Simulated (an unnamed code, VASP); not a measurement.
# Cross-check of GaP between VASP and the unnamed code, part 3 of 3

Aim: how closely do two programs agree when they are given the same cell, functional and k mesh? The cell is taken from a series of runs on this material, whose earlier steps may have relaxed, scaled, displaced or heated it; both programs get it as it stands.

VASP 6.6.1 and the unnamed code.

So far: VASP: zone-centre phonons, LDA, pair 1; the unnamed code: zone-centre phonons, LDA, pair 1; Differences; VASP: zone-centre phonons, LDA, pair 2; the unnamed code: zone-centre phonons, LDA, pair 2; Side by side.

## (8) VASP: zone-centre phonons, LDA, pair 3

Level of this step: LDA; plane waves and PAW (Ga_d, P) (VASP).

Second derivatives magnify differences that forces hide, and they need a tight electronic threshold.

INCAR

```
SYSTEM = GaP
PREC = Accurate
ENCUT = 500
EDIFF = 1E-08
NELM = 120
ISMEAR = 0
SIGMA = 0.01
LREAL = .FALSE.
ALGO = Normal
GGA = CA
NBANDS = 15
LORBIT = 11
LWAVE = .FALSE.
LCHARG = .FALSE.
ISIF = 2
LDIPOL = .TRUE.
IDIPOL = 3
DIPOL = 0.5 0.5 0.407
LVHAR = .TRUE.
IBRION = 8
LASPH = .TRUE.
GGA_COMPAT = .FALSE.
EFERMI = MIDGAP
NELMDL = -8
KPAR = 2
```

POSCAR

```
GaP
1.0
    3.9413829872      0.0000000000      0.0000000000
   -1.9706914936      3.3139201874      0.0000000000
    0.0000000000      0.0000000000     24.6000000000
Ga P
1 1
Direct
    0.3317353584      0.6634707167      0.4121428596
    0.6682646416      0.3365292833      0.4008652705
```

KPOINTS

```
Automatic mesh
0
Gamma
9 9 1
0 0 0
```

Potentials, in the order of the species: Ga_d and P (LDA family, release 64).

Run with:

```
$ mpirun -np 2 vasp_std
```

Numbers of over 12 decimals in the logs are rounded to 6 here.

The log of the run:

```text
[... set-up lines as in an earlier step ...]
 entering main loop
       N       E                     dE             d eps       ncg     rms          rms(c)
DAV:   1     0.789342512779E+02    0.78934E+02   -0.71069E+03   894   0.852E+02
DAV:   2    -0.129485387267E+01   -0.80229E+02   -0.76813E+02   913   0.174E+02
DAV:   3    -0.942485620141E+01   -0.81300E+01   -0.80778E+01   968   0.573E+01
DAV:   4    -0.981514083705E+01   -0.39028E+00   -0.38985E+00  1157   0.136E+01
[...]
DAV:  28    -0.929152320817E+01   -0.26645E-07   -0.36304E-10   753   0.128E-04    0.348E-05
DAV:  29    -0.929152322343E+01   -0.15260E-07   -0.19751E-10   662   0.801E-05    0.342E-05
DAV:  30    -0.929152322412E+01   -0.68485E-09    0.20679E-11   760   0.590E-05
   1 F= -.92915232E+01 E0= -.92915232E+01  d E =0.000000E+00
 Linear response reoptimize wavefunctions to high precision
DAV:   1    -0.929152322656E+01   -0.24443E-08    0.34867E-11   760   0.341E-05
DAV:   2    -0.929152322659E+01   -0.27285E-10    0.78859E-11   767   0.203E-05
 Linear response DOF=           6
 Linear response progress:
[...]
RMM:  12    -0.484736417838E-01    0.32082E-07   -0.15013E-09  1580   0.893E-05    0.191E-05
RMM:  13    -0.484736610001E-01   -0.19216E-07   -0.15743E-09  1613   0.512E-05    0.820E-06
RMM:  14    -0.484736608894E-01    0.11073E-09   -0.40821E-10  1501   0.333E-05    0.287E-06
 first order change of Fermi-energy  -0.69863E-02
 force on displaced ion       2 direction 2 :  -0.000 -13.953   0.059
 Linear response progress:
  Degree of freedom:   6/  6
       N       E                     dE             d eps       ncg     rms          rms(c)
RMM:   1    -0.625699175558E-01   -0.62570E-01    0.78069E-04  1607   0.110E+00
RMM:   2    -0.619636371342E-01    0.60628E-03   -0.29376E-03  1450   0.329E-01    0.715E-02
RMM:   3    -0.615597457563E-01    0.40389E-03   -0.85022E-04  1543   0.141E-01    0.403E-02
RMM:   4    -0.616229920685E-01   -0.63246E-04   -0.88875E-05  1585   0.530E-02    0.229E-02
[...]
RMM:  21    -0.619792791686E-01   -0.52625E-07   -0.10632E-10  1531   0.145E-05    0.456E-07
RMM:  22    -0.619792914316E-01   -0.12263E-07   -0.13282E-10  1407   0.132E-05    0.147E-07
RMM:  23    -0.619792944434E-01   -0.30118E-08   -0.14565E-10  1358   0.130E-05    0.103E-07
 first order change of Fermi-energy  -0.36735E+00
 force on displaced ion       2 direction 3 :   0.000   0.064  -2.660
 Linear response finished
```

From OUTCAR (step 8):

```text
  Total       -1.6099777     -0.5328980     -0.0044754      0.0000000      0.0002117      0.0000000
  in kB       -8.0279497     -2.6572283     -0.0223161      0.0000000      0.0010554      0.0000000
  external PRESSURE =      -3.5691647 kB  Pullay stress =       0.0000000 kB

 POSITION                                       TOTAL-FORCE (eV/Angst)
 -----------------------------------------------------------------------------------
      0.00000      2.19869     10.13871         0.000000      0.000468      0.001692
      1.97069      1.11523      9.86129        -0.000000     -0.000468     -0.001692
 -----------------------------------------------------------------------------------
    total drift:                                0.000043      0.000414     -0.000194

[... 1 part as in an earlier step ...]

[... 1 further part left out ...]
```

## (9) the unnamed code: zone-centre phonons, LDA, pair 3

The same cell, functional (in two slightly different forms) and mesh now go to the unnamed code, which takes its cutoff from its data sets.

The cell is taken from a series of runs on this material, whose earlier steps may have relaxed, scaled, displaced or heated it; both programs get it as it stands.

input.yaml

```yaml
crystal:
  lattice:
    - [3.9413829872, 0.0, 0.0]
    - [-1.9706914936, 3.3139201874, 0.0]
    - [0.0, 0.0, 24.6]
  atoms:
    - { symbol: Ga, position: [0.3317353584, 0.6634707167, 0.4121428596] }
    - { symbol: P, position: [0.6682646416, 0.3365292833, 0.4008652705] }
  periodic: [true, true, false]
kpoints:
  mp_grid: { grid: [9, 9, 1] }
hamiltonian:
  xc: lda
  pseudopotentials: { kind: paw, paw: { folder: soft_1 }, xc_functional: pbe }
scf:
  occupations: { method: fixed }
output:
  eigenvalues: true
phonons:
  method: dfpt
```

Run with:

```
$ dft run input.yaml --threads 4 --pin off --max-ram 16384MiB --backend cpu --events-out ev --progress --plain --runs-dir out
```

The log of the run:

```text
[...]
Crystal: 2 atoms, lattice volume = 321.311 Å³
Basis set: ecut = 420 eV, 6343 PW (Γ), exchange–correlation on 54×54×360 points (8 copies of the dense FFT grid, shifted against one another)
Bands: 13, of which v1, the nominal top of the filled ones, is band 9 counted from 1 (8 counted from 0)
Symmetry: 2 space group operations
k-points: 25 of 81 (time reversal used)
[...]
k-point 2: bands = [... 5 lower, -16.2292, -9.0748, -7.2401, -7.0986, -3.1408, -1.3935 (-1.3935°), -0.2075, 0.3408]
  k-point 24: bands = [... 5 lower, -15.4064, -11.0802, -8.4773, -6.3581, -2.5721, -0.7212, 0.0891, 0.7188]
  ° read free of the cell's end (the report's vacuum.weakly_bound_levels)
[...]
ASR residual: 1.420e-4 → 0.000e0 eV/Å²; symmetrization residual: 3.187e-6 eV/Å²
  ASR residual per site (eV/Å²): 1.42e-4 7.54e-5
  Γ frequencies (cm⁻¹): 0.00 0.00 0.00 96.94 413.18 421.10
[...]
[key lines of the parts left out:]
SCF converged after 10 iterations
Free energy (F): -4432.609145 eV
Fermi energy:    -5.551681 eV
```

Elapsed: 19 s, on 4 threads of Arm Neoverse V2, shared host; peak memory 0.76 GiB.

## (10) Side by side

Both answers:

| quantity | unnamed code | VASP | difference |
| --- | --- | --- | --- |
| frequency 1 of the sorted lists (cm⁻¹) | 0.0 | -131.4 | +131.4 |

That frequency is where the two lists differ most. Here are all the zone-centre modes by rising frequency (cm⁻¹; imaginary ones negative). Three are rigid translations and should lie at zero:

| program | modes |
| --- | --- |
| unnamed code | 0.0, 0.0, 0.0, 96.9, 413.2, 421.1 |
| VASP | -131.4, -0.2, -0.2, 154.6, 412.8, 420.8 |

Not compared: the zone-centre modes one by one (VASP has an acoustic mode far from zero). Where the cell holds vacuum, a pressure given here is an average over it and none of the material.

## (11) Outcome

```json
{"difference in frequency 1 of the sorted lists (zone-centre phonons, LDA, pair 1)": "130 cm⁻¹", "difference in frequency 1 of the sorted lists (zone-centre phonons, LDA, pair 2)": "130 cm⁻¹", "difference in frequency 1 of the sorted lists (zone-centre phonons, LDA, pair 3)": "131 cm⁻¹"}
```

The difference in frequency 1 of the sorted lists is 130 cm⁻¹ (zone-centre phonons, LDA, pair 1). What causes the difference of the zone-centre phonons, LDA, pair 1 pair stays open here. What causes the difference of the zone-centre phonons, LDA, pair 2 pair stays open here. What causes the difference of the zone-centre phonons, LDA, pair 3 pair stays open here. 3 further pairs of this series are not shown here. Such differences can come from data sets, numerical settings and the points named under the comparisons, not from the functional's error against experiment.

## Correction: the dipole correction in a response run

Steps 2 and 5, named below, aren't in this part.

The input of VASP's phonon run in step 8 combines linear response (IBRION = 8) with the dipole correction (LDIPOL). VASP doesn't warn of that, but in this version the combination can spoil the modes that move atoms along the normal. The modes show it: a free slab can be moved in any direction at no cost, so three of them must be zero, yet only two lie within 10 cm⁻¹ of zero.

The rerun leaves the dipole correction out. Changes to INCAR:

```diff
-LDIPOL = .TRUE.
-IDIPOL = 3
-DIPOL = 0.5 0.5 0.407
-LVHAR = .TRUE.
-KPAR = 2
+KPAR = 4
```

KPAR shares the k points among the ranks. Before and after:

| run | LDIPOL |
| --- | --- |
| first run | on |
| rerun | off |
| finite displacements | on |

The modes in cm⁻¹, with imaginary ones negative and each column sorted, so that a row need not be the same vibration throughout:

| no. | first run | rerun | finite displacements | unnamed code, unchanged |
| --- | --- | --- | --- | --- |
| 1 | -131.4 | -1.1 | -0.6 | 0.0 |
| 2 | -0.2 | -0.2 | -0.2 | 0.0 |
| 3 | -0.2 | -0.2 | -0.1 | 0.0 |
| 4 | 154.6 | 95.7 | 96.6 | 96.9 |
| 5 | 412.8 | 412.8 | 412.9 | 413.2 |
| 6 | 420.8 | 420.8 | 420.7 | 421.1 |

Finite displacements (IBRION = 6) are an independent check, and do work with the dipole correction. Row by row, the rerun and that check differ by at most 1.0 cm⁻¹. Differences are taken before rounding. The first run was on 2 MPI ranks of Intel Xeon 6975P-C (Granite Rapids), shared host. The new runs used another build of VASP 6.6.1, on 4 MPI ranks of AMD EPYC (Zen 4) in a virtual machine, shared host.

Other runs of this study shared this setting, and were rerun too (modes are numbered from the lowest):

| run | quantity | first | rerun |
| --- | --- | --- | --- |
| LDA phonon run, first cell vector 3.903 Å (step 2) | mode 1 (cm⁻¹) | -129.5 | -0.9 |
|  | mode 4 (cm⁻¹) | 157.7 | 103.1 |
| LDA phonon run, first cell vector 3.827 Å (step 5) | mode 1 (cm⁻¹) | -129.6 | -1.1 |
|  | mode 4 (cm⁻¹) | 157.7 | 103.0 |

Row by row, the first run and the rerun differ most at no. 1 (-131.4 against -1.1 cm⁻¹) and no. 4 (154.6 against 95.7 cm⁻¹). Row by row, the rerun and the unnamed code differ by at most 1.3 cm⁻¹. The new values replace the first ones. The other numbers above are still those of the first settings.

[Lines on the potential files, build, host, timing and source positions are cut from VASP's logs without a mark.]

[Logs are printed without paths, hosts, clocks, repeated set-up lines and the standing remarks that a program may print on its own settings, such as how far it seeks lower states.]

[Hosts, paths, dates, database ids (printed as entryN), source tags and the programs' standing remarks are cut or masked in the printed files.]

[VASP runs that did not converge can be left out without a line of their own.]
